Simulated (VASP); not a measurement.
Runs of VASP 6.6.1 on PmO. Symmetry: P-6m2, No. 187, hexagonal system. Conventional cell: a = 3.156 Å, b = 3.156 Å, c = 3.080 Å, α = 90.00°, β = 90.00°, γ = 120.00°. Pm (site symmetry -6m2) is surrounded by 6 O at 2.39 Å. Around O (site symmetry -6m2) lie 6 Pm at 2.39 Å. The cell comes from a database or a generator and needn't be the stable form of this composition.

```tsv
level	spin	U	fixed moment (μB)	k mesh	supercell	gap on the mesh (eV)	pressure (GPa)	moment (μB)
r2SCAN+U	collinear, random start	Pm f U = 3 eV	-	7 × 7 × 6	-	metal	37.6	4.91
PBE	collinear, zero start	-	-	7 × 7 × 6	-	metal	18.8	(b)
PBE	non-collinear, random start	-	-	7 × 7 × 6	-	metal	30.4	4.91
r2SCAN+U	collinear, antiferromagnetic start	Pm f U = 5 eV	-	6 × 4 × 6	[1, 1, 0, -1, 1, 0, 0, 0, 1]	metal	34.4	0.00
r2SCAN+U	collinear, ferromagnetic start	Pm f U = 3 eV	4	7 × 7 × 6	-	-	32.7	4.00
PBE	collinear, ferromagnetic start	-	-	7 × 7 × 6	-	metal	30.4	4.91
PBE	collinear, random start	-	-	7 × 7 × 6	-	metal	30.5	4.91
r2SCAN+U	off	Pm f U = 3 eV	-	7 × 7 × 6	-	metal	(a)	-
```

Alike in all rows: task single point; potentials or basis VASP PAW PBE potentials, recommended; cell as given; cutoff (eV) 520; smearing gaussian 0.05 eV.

**Question.** Fill in the values left out.

**Answer.** (a) 27.7; (b) 0.24.

Caveats: so large a pressure means that the cell lies far from this level's equilibrium, or that cutoff or potentials fall short; the magnetic or orbital state may not be the lowest (some runs); the potentials were made for another functional, which shifts forces and pressure (some runs).

A k mesh can miss the band edges, and rows without SOC leave out spin-orbit coupling on Pm.

Wall times: PBE single point (4 runs, 2 atoms), 19 s to 14 min each; r2SCAN+U single point (4 runs, 2 to 4 atoms), 37 s to 7.2 min each. They ran on one MPI rank of Intel Xeon 6975P-C (Granite Rapids). Launch command of the longest: `mpirun -np 1 vasp_ncl > vasp.out`. Each time covers all that its run computed. The hosts were shared, so the times are rough.

A second look at the settings:

The output of one of the VASP runs behind these results (PmO, PBE, 7×7×6 mesh) holds a warning:

```
Your highest band is occupied at some k-points! Unless you are
performing a calculation for an insulator or semiconductor, without
unoccupied bands, you have included TOO FEW BANDS!! Please increase
the parameter NBANDS in file INCAR to ensure that the highest band
is unoccupied at all k-points. It is always recommended to include
a few unoccupied bands to accelerate the convergence of
molecular-dynamics runs (even for insulators or semiconductors),
since the presence of unoccupied bands improves wavefunction
prediction and helps to suppress 'band-crossings'.
```

With 14 bands the highest one wasn't always empty. A run without an empty band can't tell whether further states should be occupied, and if they should, its results are off.

The run was repeated with this line in the INCAR, all else as before:

```
NBANDS = 20
```

The warning no longer appears.

|  | first run | second run |
| --- | --- | --- |
| energy per atom, σ → 0 (eV) | -8.7282 | -8.7159 |
| pressure (GPa) | 30.54 | 30.10 |
| size of the cell's net moment (μB) | 4.91 | 4.91 |

With the change the energy per atom rises by 0.0123 eV and the pressure falls by 0.44 GPa. The second run ends at a higher free energy than the first, so it may have settled in another state. The other settings and the input cell are as before, and weren't tested.

Both runs used VASP 6.6.1, the later one in a build with local bug fixes that don't change this comparison. The second took 45 s on one core of an Intel Xeon Platinum 8259CL, on a shared host.
